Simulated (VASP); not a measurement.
# Al5C: relaxation of cell and atoms with PBE

Crystal: Al5C.

```xyz
6
Lattice="0.0000 3.5384 3.5384 3.5384 0.0000 3.5384 3.5384 3.5384 0.0000" Properties=species:S:1:pos:R:3 pbc="T T T"
Al    1.7692    1.7692    1.7692
Al    4.4229    2.6538    2.6538
Al    4.4229    4.4229    4.4229
Al    2.6538    4.4229    2.6538
Al    2.6538    2.6538    4.4229
C     0.0000    0.0000    0.0000
```

The cell was built by a generator and needn't be a form met in nature.

The cell isn't the ideal one: species swapped into the HoCu5 type (F-43m, No. 216).

```yaml
Program: VASP 6.6.1
Task: relaxation of cell and atoms
Functional: PBE
Potentials_or_basis: VASP PAW PBE potentials, release 64 (Al, C)
Cutoff: 600 eV
k_mesh: 4 × 4 × 4
Occupations: gaussian, width 0.1 eV
Spin: no spin polarisation
Dipole_correction: no
Further_INCAR_settings: ALGO = Normal; EDIFF = 1e-06; IBRION = 2; EDIFFG = -0.04; NSW = 90; ISIF = 3
```

```json
{"Relaxed volume": "16.13 Å³/atom", "Relaxed cell": "a = 5.154 Å, b = 5.154 Å, c = 5.154 Å, α = 60.00°, β = 60.00°, γ = 60.00°", "Space group after relaxing (to 0.05 Å)": "F-43m (No. 216)", "Energy gained by relaxing": "30.0 meV/atom", "Ionic steps": "5", "Pressure after relaxing": "-0.1 GPa"}
```

The path:
```
step  energy change (eV)  largest force (eV/Å)  pressure (GPa)  volume (Å³)
   1              0.0000                0.1655            7.75        88.60
   2             -0.1750                0.0968           -1.02        98.08
   3             -0.1800                0.0646            0.06        96.57
   4             -0.1800                0.0682           -0.07        96.73
   5             -0.1802                0.0235           -0.11        96.80
```

Final structure:
```cif
data_structure
_symmetry_space_group_name_H-M 'P 1'
_symmetry_Int_Tables_number 1
_cell_length_a 5.1538
_cell_length_b 5.1538
_cell_length_c 5.1538
_cell_angle_alpha 60.000
_cell_angle_beta 60.000
_cell_angle_gamma 60.000
_cell_volume 96.80
loop_
_atom_site_label
_atom_site_type_symbol
_atom_site_fract_x
_atom_site_fract_y
_atom_site_fract_z
_atom_site_occupancy
Al1 Al 0.25000 0.25000 0.25000 1
Al2 Al 0.12596 0.62468 0.62468 1
Al3 Al 0.62468 0.62468 0.62468 1
Al4 Al 0.62468 0.12596 0.62468 1
Al5 Al 0.62468 0.62468 0.12596 1
C1 C 0.00000 0.00000 0.00000 1
```

Levels at points of the mesh, in eV from the Fermi level:
```
           k point  band 7  band 8  band 9  band 10  band 11  band 12
(0.00, 0.00, 0.00)   -2.48   -2.48   -2.48    -2.03    -0.85    -0.85
(0.50, 0.00, 0.00)   -3.52   -3.52   -0.65     0.37     0.73     0.73
(0.50, 0.50, 0.00)   -1.10    0.16    0.28     0.28     2.11     2.21
```

Wall time 100 s on 1 thread of AMD EPYC 7571, with other jobs on the host, peak memory 0.19 GiB.

Caveat: the k mesh is coarse (spacing up to 0.38 Å⁻¹), so the values aren't converged; the bands computed are all filled at some k points, so no gap is given.

Follow-up:

There is a warning in the output of the VASP run above:

```
Your highest band is occupied at some k-points! Unless you are
performing a calculation for an insulator or semiconductor, without
unoccupied bands, you have included TOO FEW BANDS!! Please increase
the parameter NBANDS in file INCAR to ensure that the highest band
is unoccupied at all k-points. It is always recommended to include
a few unoccupied bands to accelerate the convergence of
molecular-dynamics runs (even for insulators or semiconductors),
since the presence of unoccupied bands improves wavefunction
prediction and helps to suppress 'band-crossings'.
```

With 13 bands the highest one wasn't always empty. A run without an empty band can't tell whether further states should be occupied, and if they should, its results are off.

The run was repeated with this line in the INCAR, all else as before:

```
NBANDS = 19
```

The warning no longer appears.

|  | first run | second run |
| --- | --- | --- |
| relaxed volume per atom (Å³) | 16.13 | 16.12 |
| relaxed length of the first cell vector (Å) | 5.154 | 5.153 |

Here the values hardly move, which could only be known by checking.

Both runs used VASP 6.6.1, the later one in a build with local bug fixes. The second took 54 s on one core of an Intel Xeon Platinum 8259CL, on a shared host.

The run was started with:

```sh
cat potpaw_PBE.64/Al/POTCAR potpaw_PBE.64/C/POTCAR > POTCAR
mpirun -np 1 vasp_std > vasp.out
```
